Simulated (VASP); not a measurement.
# TaN (Fm-3m) in VASP: a series of runs, part 2 of 2

VASP 6.6.1. Earlier steps stand in the parts before.

**4. Vibrations by perturbation theory, LDA**

This run uses another cell than the first one, of 10.05 Å³/atom.

The input, INCAR:

```
SYSTEM = TaN
PREC = Accurate
ENCUT = 520
EDIFF = 1E-8
ISMEAR = -1
SIGMA = 0.15
LREAL = .False.
LASPH = .True.
NELM = 60
ALGO = Normal
ISIF = 2
LWAVE = .False.
LCHARG = .False.
NBANDS = 15
IBRION = 8
NSW = 1
```

The input, KPOINTS:

```
Automatic mesh
0
Gamma
  16 16 16
  0 0 0
```

The input, POSCAR:

```
TaN
1.0
    0.0000000000      2.1582168553      2.1582168553
    2.1582168553      0.0000000000      2.1582168553
    2.1582168553      2.1582168553      0.0000000000
Ta N
1 1
Direct
    0.5000000000      0.5000000000      0.5000000000
    0.0000000000      0.0000000000      0.0000000000
```

Potentials or basis: VASP PAW LDA potentials, release 64 (Ta_pv, N).

Launch:

```console
$ cat potpaw_LDA.64/Ta_pv/POTCAR potpaw_LDA.64/N/POTCAR > POTCAR
$ mpirun -np 1 vasp_std > vasp.out
```

OUTCAR:

```text
SYSTEM = TaN
   PREC = Accurate
   ENCUT = 520
   EDIFF = 1E-8
   ISMEAR = -1
   LREAL = .False.
   LASPH = .True.
   NELM = 60
   ISIF = 2
   IBRION = 8
   NSW = 1

 ion  position               nearest neighbor table
   1  0.500  0.500  0.500-   2 2.16   2 2.16   2 2.16   2 2.16   2 2.16   2 2.16
   2  0.000  0.000  0.000-   1 2.16   1 2.16   1 2.16   1 2.16   1 2.16   1 2.16

  LATTYP: Found a face centered cubic cell.
 ALAT       =     4.3164337106

  Lattice vectors:

 A1 = (   0.0000000000,   2.1582168553,   2.1582168553)
 A2 = (   2.1582168553,   0.0000000000,   2.1582168553)
 A3 = (   2.1582168553,   2.1582168553,   0.0000000000)

Analysis of symmetry for initial positions (statically):
=====================================================================
 Subroutine PRICEL returns:
 Original cell was already a primitive cell.

 Routine SETGRP: Setting up the symmetry group for a
 face centered cubic supercell.
[... 659 lines left out ...]

 INTERNAL STRAIN TENSOR  FOR ION    2  DIRECTION 1   (eV/Angst):
 -----------------------------------------------------------------------------
     0.03329 -0.00000  0.00000
    -0.00000 -0.01521 -0.00000
     0.00000 -0.00000 -0.01521

 INTERNAL STRAIN TENSOR FOR ION    2 for displacements in x,y,z  (eV/Angst):
          X           Y           Z          XY          YZ          ZX
  --------------------------------------------------------------------------------
  x     0.00000     0.00000     0.00000     0.00000     0.00000     0.00000
  y     0.00000     0.00000     0.00000     0.00000     0.00000     0.00000
  z     0.00000     0.00000     0.00000     0.00000     0.00000     0.00000

 SECOND DERIVATIVES (NOT SYMMETRIZED)
 ------------------------------------
               1X          1Y          1Z          2X          2Y          2Z
  1X    -9.985073    0.000000    0.000000    9.985073    0.000000    0.000000
  1Y     0.000000   -9.985073    0.000000    0.000000    9.985073    0.000000
  1Z     0.000000    0.000000   -9.985073    0.000000    0.000000    9.985073
  2X     9.980373    0.000000    0.000000   -9.980373    0.000000    0.000000
  2Y     0.000000    9.980373    0.000000    0.000000   -9.980373    0.000000
  2Z     0.000000    0.000000    9.980373    0.000000    0.000000   -9.980373

 Eigenvectors and eigenvalues of the dynamical matrix
 ----------------------------------------------------

   1 f  =   13.700473 THz    86.082608 2PiTHz  456.998576 cm-1    56.660577 meV
             X         Y         Z           dx          dy          dz
      2.158217  2.158217  2.158217     0.000000    0.268049    0.000000
      0.000000  0.000000  0.000000     0.000000   -0.963405    0.000000
[... 21 lines left out ...]
   6 f/i=    0.000833 THz     0.005233 2PiTHz    0.027779 cm-1     0.003444 meV
             X         Y         Z           dx          dy          dz
      2.158217  2.158217  2.158217     0.000000   -0.963405    0.000000
      0.000000  0.000000  0.000000     0.000000   -0.268049    0.000000

--------------------------------------------------------------------------------------------------------

 ELASTIC MODULI CONTR FROM IONIC RELAXATION (kBar)
 Direction    XX          YY          ZZ          XY          YZ          ZX
 --------------------------------------------------------------------------------
 XX           0.0000      0.0000      0.0000      0.0000      0.0000      0.0000
 YY           0.0000      0.0000      0.0000      0.0000      0.0000      0.0000
 ZZ           0.0000      0.0000      0.0000      0.0000      0.0000      0.0000
 XY           0.0000      0.0000      0.0000      0.0000      0.0000      0.0000
 YZ           0.0000      0.0000      0.0000      0.0000      0.0000      0.0000
 ZX           0.0000      0.0000      0.0000      0.0000      0.0000      0.0000
 --------------------------------------------------------------------------------
```

OSZICAR:

```text
N       E                     dE             d eps       ncg     rms          rms(c)
DAV:   1     0.877170600581E+02    0.87717E+02   -0.87321E+03  4350   0.113E+03
DAV:   2    -0.246571263739E+02   -0.11237E+03   -0.10581E+03  5386   0.300E+02
DAV:   3    -0.271833996184E+02   -0.25263E+01   -0.25115E+01  4973   0.414E+01
DAV:   4    -0.271918617613E+02   -0.84621E-02   -0.84574E-02  5492   0.260E+00
[... 39 lines left out ...]
RMM:   7    -0.231904132260E+00    0.84593E-05   -0.31775E-09 17636   0.132E-03    0.236E-04
RMM:   8    -0.231905903679E+00   -0.17714E-05   -0.10961E-08 19126   0.411E-04    0.543E-05
RMM:   9    -0.231905532531E+00    0.37115E-06    0.54443E-09 18612   0.126E-04    0.727E-06
RMM:  10    -0.231905424559E+00    0.10797E-06   -0.39802E-09 20149   0.361E-05    0.300E-06
RMM:  11    -0.231905421428E+00    0.31317E-08    0.56644E-10 18183   0.822E-06    0.969E-07
 Linear response finished
```

stdout:

```text
POSCAR found type information on POSCAR TaN
 POSCAR found :  2 types and       2 ions
 scaLAPACK will be used
 LDA part: xc-table for (Slater(with rela. corr.)+CA(PZ))
 , standard interpolation
 POSCAR, INCAR and KPOINTS ok, starting setup
 FFT: planning ... GRIDC
 FFT: planning ... GRID_SOFT
 FFT: planning ... GRID
 WAVECAR not read
 entering main loop
 Linear response reoptimize wavefunctions to high precision
 Linear response DOF=           2
 Linear response progress:
 first order change of Fermi-energy   0.33933E-03
 force on displaced ion       1 direction 1 :  -9.985   0.000   0.000
 Linear response progress:
 first order change of Fermi-energy  -0.62153E-04
 force on displaced ion       2 direction 1 :  -9.980   0.000   0.000
 Linear response finished
```

It took 5.6 min on 1 thread of Intel Xeon 8259CL, shared host; peak memory 0.37 GiB.

Results:

| Item | Value |
| --- | --- |
| Highest phonon frequency at Γ | 457 cm⁻¹ |

Phonon frequencies in cm⁻¹ (negative: imaginary):
```csv
q point,frequencies
"(0.000, 0.000, 0.000)",0 0 0 457 457 457
```

Caveat: the cell stands under pressure or tension, which shifts response properties; spin-orbit coupling is left out, which moves the levels of the heavy elements.

**5. Vibrations by perturbation theory, LDA**

This run uses another cell than the first one, of 10.31 Å³/atom.

The input, INCAR:

```
SYSTEM = TaN
  ALGO = Normal
  EDIFF = 1E-8
  ENCUT = 520
  GGA = CA
  IBRION = 8
  ISIF = 2
  ISMEAR = -1
  LASPH = .TRUE.
  LCHARG = .TRUE.
  LREAL = .FALSE.
  LWAVE = .FALSE.
  NELM = 100
  NSW = 1
  PREC = Accurate
  SIGMA = 0.15
```

The input, KPOINTS:

```
k-points
0
G
  16 16 16
  0 0 0
```

The input, POSCAR:

```
TaN
1.0
    0.0000000000      2.1766405805      2.1766405805
    2.1766405805      0.0000000000      2.1766405805
    2.1766405805      2.1766405805      0.0000000000
Ta N
1 1
Direct
    0.5000000000      0.5000000000      0.5000000000
    0.0000000000      0.0000000000      0.0000000000
```

Potentials or basis: VASP PAW LDA potentials, release 64 (Ta_pv, N).

Launch:

```console
$ cat potpaw_LDA.64/Ta_pv/POTCAR potpaw_LDA.64/N/POTCAR > POTCAR
$ mpirun -np 1 vasp_std > vasp.out
```

OUTCAR:

```text
SYSTEM = TaN
   EDIFF = 1E-8
   ENCUT = 520
   GGA = CA
   IBRION = 8
   ISIF = 2
   ISMEAR = -1
   LASPH = .TRUE.
   LREAL = .FALSE.
   NELM = 100
   NSW = 1
   PREC = Accurate

 ion  position               nearest neighbor table
   1  0.500  0.500  0.500-   2 2.18   2 2.18   2 2.18   2 2.18   2 2.18   2 2.18
   2  0.000  0.000  0.000-   1 2.18   1 2.18   1 2.18   1 2.18   1 2.18   1 2.18

  LATTYP: Found a face centered cubic cell.
 ALAT       =     4.3532811610

  Lattice vectors:

 A1 = (   0.0000000000,   2.1766405805,   2.1766405805)
 A2 = (   2.1766405805,   0.0000000000,   2.1766405805)
 A3 = (   2.1766405805,   2.1766405805,   0.0000000000)

Analysis of symmetry for initial positions (statically):
=====================================================================
 Subroutine PRICEL returns:
 Original cell was already a primitive cell.

 Routine SETGRP: Setting up the symmetry group for a
 face centered cubic supercell.

 Subroutine GETGRP returns: Found 48 space group operations
 (whereof 48 operations were pure point group operations)
 out of a pool of 48 trial point group operations.

The static configuration has the point symmetry O_h .

Analysis of symmetry for dynamics (positions and initial velocities):
=====================================================================
 Subroutine PRICEL returns:
 Original cell was already a primitive cell.

 Routine SETGRP: Setting up the symmetry group for a
 face centered cubic supercell.

 Subroutine GETGRP returns: Found 48 space group operations
 (whereof 48 operations were pure point group operations)
 out of a pool of 48 trial point group operations.

The dynamic configuration has the point symmetry O_h .

 Subroutine INISYM returns: Found 48 space group operations
 (whereof 48 operations are pure point group operations),
 and found     1 'primitive' translations

----------------------------------------------------------------------------------------

                                     Primitive cell

  volume of cell :      20.6248

  direct lattice vectors                    reciprocal lattice vectors
     0.000000000  2.176640580  2.176640580    -0.229711788  0.229711788  0.229711788
     2.176640580  0.000000000  2.176640580     0.229711788 -0.229711788  0.229711788
     2.176640580  2.176640580  0.000000000     0.229711788  0.229711788 -0.229711788

  length of vectors
     3.078234629  3.078234629  3.078234629     0.397872488  0.397872488  0.397872488

  position of ions in fractional coordinates (direct lattice)
     0.500000000  0.500000000  0.500000000
     0.000000000  0.000000000  0.000000000

  ion indices of the primitive-cell ions
   primitive index   ion index
[... 139 lines left out ...]
      8       7.5352      2.00000
      9       7.5352      2.00000
     10       7.5352      2.00000
     11       9.7588      0.95288
     12       9.7588      0.95287
[... 331 lines left out ...]
 k-point    24 :      -0.0625    0.0625    0.0000
  band No.  band energies     occupation
      1     -25.8422      2.00000
      2     -25.7708      2.00000
      3     -25.7476      2.00000
      4      -8.8367      2.00000
      5       4.6608      2.00000
      6       4.9499      2.00000
      7       5.3148      2.00000
      8       7.7161      2.00000
      9       7.9641      1.99999
     10       8.2769      1.99989
     11      10.2338      0.07383
     12      11.1134      0.00022

 [... further k-points ...]

------------------------ aborting loop because EDIFF is reached ----------------------------------------

  FORCE on cell =-STRESS in cart. coord.  units (eV):
  Direction    XX          YY          ZZ          XY          YZ          ZX
  --------------------------------------------------------------------------------------
  -------------------------------------------------------------------------------------
  Total        0.1349632      0.1349632      0.1349632      0.0000000      0.0000000      0.0000000
  in kB       10.4842133     10.4842133     10.4842133      0.0000000      0.0000000      0.0000000
  external PRESSURE =      10.4842133 kB  Pullay stress =       0.0000000 kB

 VOLUME and BASIS-vectors are now :
 -----------------------------------------------------------------------------
  energy-cutoff  :      520.00
  volume of cell :       20.62
      direct lattice vectors                 reciprocal lattice vectors
     0.000000000  2.176640580  2.176640580    -0.229711788  0.229711788  0.229711788
     2.176640580  0.000000000  2.176640580     0.229711788 -0.229711788  0.229711788
     2.176640580  2.176640580  0.000000000     0.229711788  0.229711788 -0.229711788

 POSITION                                       TOTAL-FORCE (eV/Angst)
 -----------------------------------------------------------------------------------
      2.17664      2.17664      2.17664         0.000000      0.000000     -0.000000
      0.00000      0.00000      0.00000        -0.000000     -0.000000      0.000000
 -----------------------------------------------------------------------------------
    total drift:                                0.000000     -0.000000     -0.000000

  FREE ENERGIE OF THE ION-ELECTRON SYSTEM (eV)
  ---------------------------------------------------
  free  energy   TOTEN  =       -24.1779459237 eV

  energy  without entropy=      -24.1179689116  energy(sigma->0) =      -24.14795742

[... ionic steps 2 to 3 ...]

--------------------------------------- Ionic step        4  -------------------------------------------

------------------------ aborting loop because EDIFF is reached ----------------------------------------

[... ionic steps 5 to 6 ...]

--------------------------------------- Ionic step        7  -------------------------------------------

 Free energy of the ion-electron system (eV)
  ---------------------------------------------------
  ---------------------------------------------------
  free energy    TOTEN  =        -0.23132044 eV

  energy without entropy =       -0.23132044

------------------------ aborting loop because EDIFF is reached ----------------------------------------

 INTERNAL STRAIN TENSOR  FOR ION    2  DIRECTION 1   (eV/Angst):
 -----------------------------------------------------------------------------
     0.04582 -0.00000  0.00000
     0.00000 -0.02117  0.00000
     0.00000  0.00000 -0.02117

 INTERNAL STRAIN TENSOR FOR ION    2 for displacements in x,y,z  (eV/Angst):
          X           Y           Z          XY          YZ          ZX
  --------------------------------------------------------------------------------
  x     0.00000     0.00000     0.00000     0.00000     0.00000     0.00000
  y     0.00000     0.00000     0.00000     0.00000     0.00000     0.00000
  z     0.00000     0.00000     0.00000     0.00000     0.00000     0.00000

 SECOND DERIVATIVES (NOT SYMMETRIZED)
 ------------------------------------
               1X          1Y          1Z          2X          2Y          2Z
  1X    -8.619683    0.000000    0.000000    8.619683    0.000000    0.000000
  1Y     0.000000   -8.619683    0.000000    0.000000    8.619683    0.000000
  1Z     0.000000    0.000000   -8.619683    0.000000    0.000000    8.619683
  2X     8.624976    0.000000    0.000000   -8.624976    0.000000    0.000000
  2Y     0.000000    8.624976    0.000000    0.000000   -8.624976    0.000000
  2Z     0.000000    0.000000    8.624976    0.000000    0.000000   -8.624976

 Eigenvectors and eigenvalues of the dynamical matrix
 ----------------------------------------------------

   1 f  =   12.735740 THz    80.021015 2PiTHz  424.818560 cm-1    52.670765 meV
             X         Y         Z           dx          dy          dz
      2.176641  2.176641  2.176641     0.000000    0.267914    0.000000
      0.000000  0.000000  0.000000     0.000000   -0.963443    0.000000
[... 21 lines left out ...]
   6 f/i=    0.001009 THz     0.006340 2PiTHz    0.033658 cm-1     0.004173 meV
             X         Y         Z           dx          dy          dz
      2.176641  2.176641  2.176641     0.000000    0.000000    0.963443
      0.000000  0.000000  0.000000     0.000000    0.000000    0.267914

--------------------------------------------------------------------------------------------------------

 ELASTIC MODULI CONTR FROM IONIC RELAXATION (kBar)
 Direction    XX          YY          ZZ          XY          YZ          ZX
 --------------------------------------------------------------------------------
 XX           0.0000      0.0000      0.0000      0.0000      0.0000      0.0000
 YY           0.0000      0.0000      0.0000      0.0000      0.0000      0.0000
 ZZ           0.0000      0.0000      0.0000      0.0000      0.0000      0.0000
 XY           0.0000      0.0000      0.0000      0.0000      0.0000      0.0000
 YZ           0.0000      0.0000      0.0000      0.0000      0.0000      0.0000
 ZX           0.0000      0.0000      0.0000      0.0000      0.0000      0.0000
 --------------------------------------------------------------------------------
```

stdout:

```text
POSCAR found type information on POSCAR TaN
 POSCAR found :  2 types and       2 ions
 scaLAPACK will be used
 LDA part: xc-table for (Slater(with rela. corr.)+CA(PZ))
 , standard interpolation
 POSCAR, INCAR and KPOINTS ok, starting setup
 FFT: planning ... GRIDC
 FFT: planning ... GRID_SOFT
 FFT: planning ... GRID
 WAVECAR not read
[... 19 lines left out ...]
|                                                                             |
 -----------------------------------------------------------------------------

 Linear response reoptimize wavefunctions to high precision
 Linear response DOF=           2
 Linear response progress:
 first order change of Fermi-energy   0.33673E-03
 force on displaced ion       1 direction 1 :  -8.620   0.000   0.000
 Linear response progress:
 first order change of Fermi-energy  -0.86380E-04
 force on displaced ion       2 direction 1 :  -8.625   0.000   0.000
 Linear response finished
```

It took 3.1 min on 1 thread of Intel Xeon Platinum 8259CL at 2.50GHz (Skylake/Cascade Lake), shared host; peak memory 0.34 GiB.

What came out:

* Highest phonon frequency at Γ: 425 cm⁻¹

Phonon frequencies in cm⁻¹ (negative: imaginary):
| q point | frequencies |
| --- | --- |
| (0.000, 0.000, 0.000) | 0 0 0 425 425 425 |

Caveat: the cell stands under pressure or tension, which shifts response properties; spin-orbit coupling is left out, which moves the levels of the heavy elements.

Refining the calculation:

There is a warning in the output of one of the VASP runs behind these results (TaN, LDA, 16×16×16 mesh):

```
Your highest band is occupied at some k-points! Unless you are
performing a calculation for an insulator or semiconductor, without
unoccupied bands, you have included TOO FEW BANDS!! Please increase
the parameter NBANDS in file INCAR to ensure that the highest band
is unoccupied at all k-points. It is always recommended to include
a few unoccupied bands to accelerate the convergence of
molecular-dynamics runs (even for insulators or semiconductors),
since the presence of unoccupied bands improves wavefunction
prediction and helps to suppress 'band-crossings'.
```

With 12 bands the highest one wasn't always empty. A run without an empty band can't tell whether further states should be occupied, and if they should, its results are off.

The run was repeated with this line in the INCAR, all else as before:

```
NBANDS = 18
```

The warning no longer appears.

|  | first run | second run |
| --- | --- | --- |
| lowest mode of the calculated cell (cm⁻¹) | 0 | 0 |
| highest mode of the calculated cell (cm⁻¹) | 425 | 425 |

Here the values hardly move, which could only be known by checking.

Both runs used VASP 6.6.1, the later one in a build with local bug fixes. The second took 170 s on one core of an Intel Xeon 6975P-C, on a shared host.
